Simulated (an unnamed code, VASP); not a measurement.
**GeF: VASP beside the unnamed code**

Wanted: the spread between two codes on one cell, functional and k mesh. The cell is taken from a series of runs on this material, whose earlier steps may have relaxed, scaled, displaced or heated it; both programs get it as it stands. Other levels of theory on this material are compared in a session of their own.

Main program and level: unnamed code; plane waves, with VASP 6.6.1 beside it; PBE.

### 1. Starting point

The cell holds 4 atoms: 2 F and 2 Ge. Its edges and angles: a = 4.292 Å, b = 4.292 Å, c = 32.554 Å, α = 90.0°, β = 90.0°, γ = 120.0°. Vacuum lies along c.

### 2. VASP: zone-centre phonons, PBE

Second derivatives magnify differences that forces hide, and they need a tight electronic threshold.

Lines of VASP's logs that name or quote its potential files are left out.

Input file INCAR:

```
SYSTEM = GeF
PREC = Accurate
ENCUT = 600
EDIFF = 1E-08
NELM = 120
ISMEAR = 1
SIGMA = 0.15
LREAL = .FALSE.
ALGO = Normal
GGA = PE
NBANDS = 27
LORBIT = 11
LWAVE = .FALSE.
LCHARG = .FALSE.
ISIF = 2
LDIPOL = .TRUE.
IDIPOL = 3
DIPOL = 0.5 0.5 0.267
LVHAR = .TRUE.
IBRION = 8
LASPH = .TRUE.
GGA_COMPAT = .FALSE.
NELMDL = -8
KPAR = 2
```

Input file POSCAR:

```
GeF
1.0
    4.2915154379      0.0000000000      0.0000000000
   -2.1457577189      3.7165613899      0.0000000000
    0.0000000000      0.0000000000     32.5538818398
F Ge
2 2
Direct
    0.0000000000      0.0000000000      0.2035543704
    0.3333333333      0.6666666667      0.3302360417
    0.0000000000      0.0000000000      0.2579729611
    0.3333333333      0.6666666667      0.2758174510
```

Input file KPOINTS:

```
Automatic mesh
0
Gamma
9 9 1
0 0 0
```

The projector-augmented-wave data sets are F and Ge_d (PBE family, release 64).

Launch:

```bash
$ mpirun -np 2 vasp_std
```

Numbers of over 12 decimals in the logs are rounded to 6 here.

Output:

```text
[banner, memory and clock lines left out]
running    2 mpi-ranks, on    1 nodes
 distrk:  each k-point on    1 cores,    2 groups
 distr:  one band on    1 cores,    1 groups

 POSCAR found type information on POSCAR F Ge
 POSCAR found :  2 types and       4 ions
 LDA part: xc-table for (Slater+PW92), standard interpolation
 POSCAR, INCAR and KPOINTS ok, starting setup
 FFT: planning ... GRIDC
 FFT: planning ... GRID_SOFT
 FFT: planning ... GRID
 WAVECAR not read
 entering main loop
       N       E                     dE             d eps       ncg     rms          rms(c)
DAV:   1     0.371310451199E+03    0.37131E+03   -0.20292E+04   792   0.162E+03
DAV:   2     0.577238909529E+02   -0.31359E+03   -0.30479E+03   894   0.328E+02
DAV:   3    -0.164262980120E+02   -0.74150E+02   -0.73187E+02   792   0.172E+02
DAV:   4    -0.197037608409E+02   -0.32775E+01   -0.32692E+01   810   0.464E+01
DAV:   5    -0.197988370166E+02   -0.95076E-01   -0.95024E-01   963   0.870E+00
DAV:   6    -0.198007719586E+02   -0.19349E-02   -0.19346E-02   880   0.966E-01
DAV:   7    -0.198008304234E+02   -0.58465E-04   -0.58464E-04   952   0.169E-01
DAV:   8    -0.198008318744E+02   -0.14509E-05   -0.14507E-05   929   0.228E-02    0.809E+00
DAV:   9    -0.180886603269E+02    0.17122E+01   -0.66587E+00   994   0.384E+01    0.353E+00
DAV:  10    -0.181224485758E+02   -0.33788E-01   -0.95321E-01   681   0.611E+00    0.227E+00
DAV:  11    -0.180940830437E+02    0.28366E-01   -0.15953E-01   844   0.583E+00    0.753E-01
DAV:  12    -0.180846970416E+02    0.93860E-02   -0.42660E-02   997   0.454E+00    0.154E-01
DAV:  13    -0.180873324688E+02   -0.26354E-02   -0.88696E-03   769   0.752E-01    0.965E-02
DAV:  14    -0.180885638534E+02   -0.12314E-02   -0.13850E-03   753   0.309E-01    0.376E-02
[...]
DAV:  22    -0.180898758314E+02   -0.16705E-04   -0.27466E-07   626   0.457E-03    0.758E-04
DAV:  23    -0.180898829976E+02   -0.71662E-05   -0.13184E-07   661   0.248E-03    0.184E-04
DAV:  24    -0.180898866866E+02   -0.36889E-05   -0.41695E-08   631   0.821E-04    0.192E-04
DAV:  25    -0.180898875289E+02   -0.84229E-06   -0.62383E-09   610   0.550E-04    0.639E-05
DAV:  26    -0.180898878124E+02   -0.28357E-06   -0.31399E-10   535   0.270E-04    0.236E-05
DAV:  27    -0.180898878492E+02   -0.36743E-07    0.72032E-10   562   0.172E-04    0.912E-06
DAV:  28    -0.180898878774E+02   -0.28223E-07    0.92229E-10   499   0.117E-04    0.953E-06
DAV:  29    -0.180898878831E+02   -0.57125E-08    0.98655E-10   372   0.605E-05
   1 F= -.18089888E+02 E0= -.18090048E+02  d E =0.480769E-03
 Linear response reoptimize wavefunctions to high precision
DAV:   1    -0.180898878881E+02   -0.49386E-08    0.99251E-10   391   0.394E-05
DAV:   2    -0.180898878881E+02   -0.18190E-10    0.99840E-10   411   0.224E-05
 Linear response DOF=           4
 Linear response progress:
  Degree of freedom:   1/  4
       N       E                     dE             d eps       ncg     rms          rms(c)
RMM:   1    -0.539024993782E+00   -0.53902E+00    0.62123E-01  4344   0.399E+00
RMM:   2    -0.532046690453E+00    0.69783E-02   -0.14024E-02  3576   0.891E-01    0.120E-01
RMM:   3    -0.533225653579E+00   -0.11790E-02   -0.15120E-03  3841   0.267E-01    0.684E-02
RMM:   4    -0.534527137353E+00   -0.13015E-02   -0.23141E-04  3824   0.112E-01    0.875E-03
RMM:   5    -0.534574606001E+00   -0.47469E-04   -0.29462E-05  4098   0.362E-02    0.381E-03
RMM:   6    -0.534510028813E+00    0.64577E-04   -0.23281E-06  3943   0.113E-02    0.700E-04
RMM:   7    -0.534504024772E+00    0.60040E-05   -0.18592E-07  4145   0.303E-03    0.331E-04
RMM:   8    -0.534507299282E+00   -0.32745E-05   -0.46008E-08  4130   0.128E-03    0.623E-05
RMM:   9    -0.534506488171E+00    0.81111E-06   -0.35038E-08  4223   0.495E-04    0.288E-05
RMM:  10    -0.534507175685E+00   -0.68751E-06   -0.31032E-08  4231   0.286E-04    0.724E-06
RMM:  11    -0.534507227020E+00   -0.51334E-07   -0.38320E-08  4431   0.148E-04    0.390E-06
RMM:  12    -0.534507244393E+00   -0.17373E-07   -0.29069E-08  4336   0.107E-04    0.851E-07
RMM:  13    -0.534507245713E+00   -0.13193E-08   -0.28015E-08  3680   0.886E-05    0.461E-07
 first order change of Fermi-energy  -0.55228E-04
 force on displaced ion       1 direction 1 :  -0.657  -0.000   0.000
 Linear response progress:
  Degree of freedom:   2/  4
       N       E                     dE             d eps       ncg     rms          rms(c)
RMM:   1    -0.573237720969E+00   -0.57324E+00    0.92895E-01  1138   0.723E+00
RMM:   2    -0.539130761779E+00    0.34107E-01   -0.36811E-02  1045   0.224E+00    0.284E-01
RMM:   3    -0.541359202304E+00   -0.22284E-02   -0.92571E-03  1067   0.864E-01    0.136E-01
RMM:   4    -0.541560635050E+00   -0.20143E-03    0.42320E-04  1096   0.275E-01    0.627E-02
RMM:   5    -0.541983360317E+00   -0.42273E-03   -0.47752E-04  1163   0.116E-01    0.153E-02
RMM:   6    -0.541842743798E+00    0.14062E-03   -0.30640E-05  1193   0.370E-02    0.667E-03
RMM:   7    -0.541754513904E+00    0.88230E-04   -0.31499E-05  1189   0.132E-02    0.306E-03
RMM:   8    -0.541697383532E+00    0.57130E-04   -0.35303E-06  1210   0.616E-03    0.159E-03
RMM:   9    -0.541662713970E+00    0.34670E-04   -0.14074E-05  1201   0.496E-03    0.854E-04
RMM:  10    -0.541632981246E+00    0.29733E-04   -0.53361E-06  1153   0.363E-03    0.575E-04
RMM:  11    -0.541615173842E+00    0.17807E-04   -0.11298E-05  1194   0.266E-03    0.271E-04
RMM:  12    -0.541608825296E+00    0.63485E-05   -0.60386E-06  1149   0.132E-03    0.148E-04
RMM:  13    -0.541605424136E+00    0.34012E-05   -0.89449E-06  1280   0.843E-04    0.873E-05
RMM:  14    -0.541604089855E+00    0.13343E-05   -0.89040E-06  1151   0.557E-04    0.427E-05
[...]
RMM:  21    -0.541603106758E+00    0.49991E-08   -0.64764E-06  1091   0.885E-05    0.339E-07
RMM:  22    -0.541603094991E+00    0.11766E-07   -0.64143E-06  1054   0.878E-05    0.311E-07
RMM:  23    -0.541603090443E+00    0.45487E-08   -0.63826E-06   960   0.870E-05    0.179E-07
RMM:  24    -0.541603085498E+00    0.49446E-08   -0.63299E-06   980   0.867E-05    0.237E-07
RMM:  25    -0.541603086064E+00   -0.56584E-09   -0.62893E-06   774   0.862E-05    0.142E-07
RMM:  26    -0.541603086280E+00   -0.21631E-09   -0.62172E-06   772   0.862E-05    0.117E-07
RMM:  27    -0.541603086238E+00    0.42015E-10   -0.63101E-06   580   0.861E-05    0.161E-07
RMM:  28    -0.541603087039E+00   -0.80038E-09   -0.61417E-06   570   0.860E-05    0.693E-08
 first order change of Fermi-energy   0.29486E+01
 force on displaced ion       1 direction 3 :  -0.000  -0.000 -28.231
 Linear response progress:
  Degree of freedom:   3/  4
       N       E                     dE             d eps       ncg     rms          rms(c)
RMM:   1    -0.186999959426E+00   -0.18700E+00    0.90846E+00  2540   0.541E+01
RMM:   2    -0.192960286748E+00   -0.59603E-02   -0.17923E-02  3781   0.125E+00    0.861E-02
RMM:   3    -0.193225791666E+00   -0.26550E-03   -0.17600E-03  4128   0.330E-01    0.503E-02
[... 10 lines left out ...]
RMM:  14    -0.193052932797E+00   -0.37010E-07   -0.62857E-08  4526   0.112E-04    0.225E-06
RMM:  15    -0.193052965666E+00   -0.32870E-07   -0.34574E-08  4591   0.104E-04    0.248E-07
RMM:  16    -0.193052962315E+00    0.33509E-08   -0.25967E-08  3555   0.982E-05    0.757E-07
 first order change of Fermi-energy  -0.79297E-04
 force on displaced ion       3 direction 1 :  -8.153   0.000   0.001
 Linear response progress:
  Degree of freedom:   4/  4
       N       E                     dE             d eps       ncg     rms          rms(c)
RMM:   1    -0.206710795719E+00   -0.20671E+00    0.82062E+00   745   0.448E+01
RMM:   2    -0.205759791501E+00    0.95100E-03   -0.35386E-02  1126   0.224E+00    0.232E-01
RMM:   3    -0.203333778473E+00    0.24260E-02   -0.13359E-02  1176   0.872E-01    0.157E-01
RMM:   4    -0.202646762461E+00    0.68702E-03   -0.16304E-03  1216   0.333E-01    0.889E-02
RMM:   5    -0.201891869180E+00    0.75489E-03   -0.18619E-03  1169   0.280E-01    0.334E-02
RMM:   6    -0.201934751476E+00   -0.42882E-04   -0.33897E-04  1342   0.105E-01    0.202E-02
RMM:   7    -0.202094455924E+00   -0.15970E-03   -0.16531E-04  1334   0.528E-02    0.714E-03
RMM:   8    -0.202155620289E+00   -0.61164E-04   -0.51327E-05  1225   0.296E-02    0.392E-03
RMM:   9    -0.202204508668E+00   -0.48888E-04   -0.18040E-05  1274   0.158E-02    0.199E-03
RMM:  10    -0.202231331635E+00   -0.26823E-04   -0.69701E-06  1182   0.107E-02    0.126E-03
RMM:  11    -0.202252813739E+00   -0.21482E-04   -0.51190E-06  1353   0.700E-03    0.607E-04
RMM:  12    -0.202263154146E+00   -0.10340E-04   -0.28154E-06  1212   0.458E-03    0.305E-04
RMM:  13    -0.202267809424E+00   -0.46553E-05   -0.23743E-06  1224   0.263E-03    0.167E-04
RMM:  14    -0.202268533391E+00   -0.72397E-06   -0.11982E-06  1351   0.118E-03    0.115E-04
[...]
RMM:  20    -0.202268358951E+00    0.15905E-06   -0.73797E-07  1314   0.150E-04    0.385E-06
RMM:  21    -0.202268202924E+00    0.15603E-06   -0.80548E-07  1357   0.141E-04    0.180E-06
RMM:  22    -0.202268189832E+00    0.13092E-07   -0.81682E-07  1317   0.101E-04    0.785E-07
RMM:  23    -0.202268171790E+00    0.18041E-07   -0.81505E-07  1363   0.942E-05    0.371E-07
RMM:  24    -0.202268160652E+00    0.11138E-07   -0.80747E-07  1201   0.867E-05    0.274E-07
RMM:  25    -0.202268157047E+00    0.36045E-08   -0.80897E-07  1165   0.835E-05    0.146E-07
RMM:  26    -0.202268156345E+00    0.70239E-09   -0.80313E-07   939   0.814E-05    0.113E-07
RMM:  27    -0.202268158464E+00   -0.21193E-08   -0.80431E-07   944   0.805E-05    0.734E-08
 first order change of Fermi-energy  -0.39217E+01
 force on displaced ion       3 direction 3 :   0.000   0.000 -18.751
 Linear response finished
```

Hardware: 2 MPI ranks of Intel Xeon Platinum 8259CL at 2.50GHz (Skylake/Cascade Lake), shared host.

OUTCAR, selected parts (step 2):

```text
ion  position               nearest neighbor table
   1  0.000  0.000  0.204-   3 1.77
   2  0.333  0.667  0.330-   4 1.77
   3  0.000  0.000  0.258-   1 1.77   4 2.54   4 2.54   4 2.54
   4  0.333  0.667  0.276-   2 1.77   3 2.54   3 2.54   3 2.54

  LATTYP: Found a hexagonal cell.
 ALAT       =     4.2915154379
 C/A-ratio  =     7.5856378267

 Subroutine GETGRP returns: Found 12 space group operations
 (whereof  6 operations were pure point group operations)

The static configuration has the point symmetry C_3v.
 The point group associated with its full space group is D_3d.

 Found     12 irreducible k-points:

   k-points           NKPTS =     12   k-points in BZ     NKDIM =     12   number of bands    NBANDS=     27

   dimension x,y,z NGX =    36 NGY =   36 NGZ =  270
   dimension x,y,z NGXF=    72 NGYF=   72 NGZF=  540

   ENCUT  =  600.0 eV  44.10 Ry    6.64 a.u.   8.57  8.57 65.02*2*pi/ulx,y,z

   NELECT =      42.0000    total number of electrons

 k-points in reciprocal lattice and weights: Automatic mesh
   0.00000000  0.00000000  0.00000000       0.012
   0.11111111  0.00000000  0.00000000       0.074
   0.22222222  0.00000000  0.00000000       0.074
   0.33333333 -0.00000000  0.00000000       0.074
   0.44444444  0.00000000  0.00000000       0.074
   0.11111111  0.11111111  0.00000000       0.074
   0.22222222  0.11111111  0.00000000       0.148
   0.33333333  0.11111111  0.00000000       0.148
   0.44444444  0.11111111  0.00000000       0.074
   0.22222222  0.22222222  0.00000000       0.074
   0.33333333  0.22222222  0.00000000       0.148
   0.33333333  0.33333333  0.00000000       0.025

 dipolmoment           0.000000      0.000000      0.000000 electrons x Angstroem

 average (electrostatic) potential at core
       1 -84.9908       2 -84.9908       3 -84.8697       4 -84.8697

  Total       -0.0950470     -0.0950470      0.1842353     -0.0000000     -0.0000000      0.0000000
  in kB       -0.2932880     -0.2932880      0.5684977     -0.0000000     -0.0000000      0.0000000
  external PRESSURE =      -0.0060261 kB  Pullay stress =       0.0000000 kB

  energy-cutoff  :      600.00
  volume of cell :      519.22
      direct lattice vectors                 reciprocal lattice vectors
     4.291515438  0.000000000  0.000000000     0.233017920  0.134532959  0.000000000
    -2.145757719  3.716561390  0.000000000     0.000000000  0.269065917  0.000000000
     0.000000000  0.000000000 32.553881840     0.000000000  0.000000000  0.030718303

 POSITION                                       TOTAL-FORCE (eV/Angst)
 -----------------------------------------------------------------------------------
      0.00000      0.00000      6.62648        -0.000000     -0.000000     -0.085566
     -0.00000      2.47771     10.75047         0.000000      0.000000      0.085566
      0.00000      0.00000      8.39802         0.000000     -0.000000      0.086837
     -0.00000      2.47771      8.97893        -0.000000      0.000000     -0.086837
 -----------------------------------------------------------------------------------
    total drift:                                0.000000     -0.000001     -0.000108

 Eigenvectors and eigenvalues of the dynamical matrix
 ----------------------------------------------------

   1 f  =   21.539419 THz   135.336160 2PiTHz  718.477675 cm-1    89.079838 meV
             X         Y         Z           dx          dy          dz
      0.000000  0.000000  6.626485    -0.000000   -0.000000    0.673326
     -0.000000  2.477708 10.750465    -0.000000    0.000000    0.673326
      0.000000  0.000000  8.398021    -0.000000    0.000000   -0.215945
     -0.000000  2.477708  8.978929     0.000000   -0.000000   -0.215945

   2 f  =   19.386527 THz   121.809140 2PiTHz  646.664924 cm-1    80.176196 meV
             X         Y         Z           dx          dy          dz
      0.000000  0.000000  6.626485    -0.000000    0.000000    0.633704
     -0.000000  2.477708 10.750465    -0.000000   -0.000000   -0.633704
      0.000000  0.000000  8.398021    -0.000000   -0.000000   -0.313717
     -0.000000  2.477708  8.978929     0.000000    0.000000    0.313717

   3 f  =    7.493823 THz    47.085079 2PiTHz  249.967028 cm-1    30.991948 meV
             X         Y         Z           dx          dy          dz
      0.000000  0.000000  6.626485     0.156084    0.060750   -0.000000
     -0.000000  2.477708 10.750465    -0.156084   -0.060750   -0.000000
      0.000000  0.000000  8.398021    -0.640202   -0.249175    0.000000
     -0.000000  2.477708  8.978929     0.640202    0.249175   -0.000000

   4 f  =    7.493823 THz    47.085078 2PiTHz  249.967028 cm-1    30.991948 meV
             X         Y         Z           dx          dy          dz
      0.000000  0.000000  6.626485     0.060750   -0.156084   -0.000000
     -0.000000  2.477708 10.750465    -0.060750    0.156084    0.000000
      0.000000  0.000000  8.398021    -0.249175    0.640202   -0.000000
     -0.000000  2.477708  8.978929     0.249175   -0.640202    0.000000

   5 f  =    5.025601 THz    31.576781 2PiTHz  167.635997 cm-1    20.784205 meV
             X         Y         Z           dx          dy          dz
      0.000000  0.000000  6.626485    -0.000000   -0.000000    0.313717
     -0.000000  2.477708 10.750465     0.000000    0.000000   -0.313717
      0.000000  0.000000  8.398021     0.000000    0.000000    0.633704
     -0.000000  2.477708  8.978929     0.000000    0.000000   -0.633704

   6 f  =    3.259141 THz    20.477790 2PiTHz  108.713258 cm-1    13.478720 meV
             X         Y         Z           dx          dy          dz
      0.000000  0.000000  6.626485    -0.640203   -0.249172   -0.000000
     -0.000000  2.477708 10.750465     0.640203    0.249172    0.000000
      0.000000  0.000000  8.398021    -0.156085   -0.060749   -0.000000
     -0.000000  2.477708  8.978929     0.156085    0.060749    0.000000

   7 f  =    3.259141 THz    20.477790 2PiTHz  108.713258 cm-1    13.478720 meV
             X         Y         Z           dx          dy          dz
      0.000000  0.000000  6.626485     0.249172   -0.640203   -0.000000
     -0.000000  2.477708 10.750465    -0.249172    0.640203    0.000000
      0.000000  0.000000  8.398021     0.060749   -0.156085   -0.000000
     -0.000000  2.477708  8.978929    -0.060749    0.156085    0.000000

   8 f  =    2.240178 THz    14.075454 2PiTHz   74.724300 cm-1     9.264628 meV
             X         Y         Z           dx          dy          dz
      0.000000  0.000000  6.626485    -0.567443   -0.220842   -0.000000
     -0.000000  2.477708 10.750465    -0.567443   -0.220842    0.000000
      0.000000  0.000000  8.398021     0.335018    0.130385   -0.000000
     -0.000000  2.477708  8.978929     0.335018    0.130385    0.000000

   9 f  =    2.240178 THz    14.075454 2PiTHz   74.724300 cm-1     9.264628 meV
             X         Y         Z           dx          dy          dz
      0.000000  0.000000  6.626485    -0.220842    0.567443    0.000000
     -0.000000  2.477708 10.750465    -0.220842    0.567443   -0.000000
      0.000000  0.000000  8.398021     0.130385   -0.335018    0.000000
     -0.000000  2.477708  8.978929     0.130385   -0.335018   -0.000000

  10 f/i=    0.135733 THz     0.852833 2PiTHz    4.527552 cm-1     0.561345 meV
             X         Y         Z           dx          dy          dz
      0.000000  0.000000  6.626485    -0.134351    0.333448   -0.000000
     -0.000000  2.477708 10.750465    -0.134351    0.333448    0.000000
      0.000000  0.000000  8.398021    -0.227559    0.564783   -0.000000
     -0.000000  2.477708  8.978929    -0.227559    0.564783    0.000000

  11 f/i=    0.135733 THz     0.852833 2PiTHz    4.527552 cm-1     0.561345 meV
             X         Y         Z           dx          dy          dz
      0.000000  0.000000  6.626485    -0.333448   -0.134351    0.000000
     -0.000000  2.477708 10.750465    -0.333448   -0.134351   -0.000000
      0.000000  0.000000  8.398021    -0.564783   -0.227559    0.000000
     -0.000000  2.477708  8.978929    -0.564783   -0.227559   -0.000000

  12 f/i=    3.530516 THz    22.182883 2PiTHz  117.765322 cm-1    14.601033 meV
             X         Y         Z           dx          dy          dz
      0.000000  0.000000  6.626485    -0.000000   -0.000000    0.215945
     -0.000000  2.477708 10.750465    -0.000000   -0.000000    0.215945
      0.000000  0.000000  8.398021    -0.000000   -0.000000    0.673326
     -0.000000  2.477708  8.978929    -0.000000   -0.000000    0.673326

 ELASTIC MODULI CONTR FROM IONIC RELAXATION (kBar)
 Direction    XX          YY          ZZ          XY          YZ          ZX
 --------------------------------------------------------------------------------
 XX         -22.9072     22.4083      9.5682     -0.0000     11.3967      0.0000
 YY          22.4083    -22.9072      9.5682     -0.0000    -11.3967     -0.0000
 ZZ           9.5682      9.5682   -459.5833      0.0000      0.0000      0.0000
 XY          -0.0000     -0.0000      0.0000    -22.6578     -0.0000     12.5751
 YZ          11.3967    -11.3967      0.0000     -0.0000    -26.4332     -0.0000
 ZX           0.0000     -0.0000      0.0000     12.5751     -0.0000    -23.7511
 --------------------------------------------------------------------------------

 vacuum level on the upper side and lower side of the slab         1.319         1.319
```

Energies printed during the response cycles are not total energies of the cell.

### Going back: the dipole correction in a response run

The input of VASP's phonon run in step 2 combines linear response (IBRION = 8) with the dipole correction (LDIPOL). VASP doesn't warn of that, but in this version the combination can spoil the modes that move atoms along the normal. The modes show it: a free slab can be moved in any direction at no cost, so three of them must be zero, yet only two lie within 10 cm⁻¹ of zero.

The rerun leaves the dipole correction out. Changes to INCAR:

```diff
-LDIPOL = .TRUE.
-IDIPOL = 3
-DIPOL = 0.5 0.5 0.267
-LVHAR = .TRUE.
```

VASP rounds the bands to 28 for these ranks. The runs side by side:

| run | LDIPOL |
| --- | --- |
| first run | on |
| rerun | off |
| finite displacements | on |

The modes in cm⁻¹, with imaginary ones negative and each column sorted, so that a row need not be the same vibration throughout:

| no. | first run | rerun | finite displacements |
| --- | --- | --- | --- |
| 1 | -117.8 | -4.5 | -2.8 |
| 2 | -4.5 | -4.5 | -2.8 |
| 3 | -4.5 | -0.1 | -0.1 |
| 4 | 74.7 | 74.7 | 76.5 |
| 5 | 74.7 | 74.7 | 76.5 |
| 6 | 108.7 | 108.7 | 111.7 |
| 7 | 108.7 | 108.7 | 111.7 |
| 8 | 167.6 | 168.1 | 168.5 |
| 9 | 250.0 | 250.0 | 251.0 |
| 10 | 250.0 | 250.0 | 251.0 |
| 11 | 646.7 | 646.8 | 647.3 |
| 12 | 718.5 | 666.8 | 665.6 |

Finite displacements (IBRION = 6) are an independent check, and do work with the dipole correction. Row by row, the rerun and that check differ by at most 3.0 cm⁻¹. The first run was on 2 MPI ranks of Intel Xeon Platinum 8259CL at 2.50GHz (Skylake/Cascade Lake), shared host. The new runs used another build of VASP 6.6.1, on 8 MPI ranks of AMD EPYC (Zen 3) in a virtual machine, shared host.

Row by row, the first run and the rerun differ most at no. 1 (-117.8 against -4.5 cm⁻¹) and no. 12 (718.5 against 666.8 cm⁻¹). These values supersede the first ones. Other numbers and conclusions above still rest on the first settings, and may be off too.

(Continued in part 2 of 2.)

[Lines on the potential files, build, host, timing and source positions are cut from VASP's logs without a mark.]

[Logs are printed without paths, hosts, clocks, repeated set-up lines and the standing remarks that a program may print on its own settings, such as how far it seeks lower states.]

[Hosts, paths, dates, database ids (printed as entryN), source tags and the programs' standing remarks are cut or masked in the printed files.]

[VASP runs that did not converge can be left out without a line of their own.]
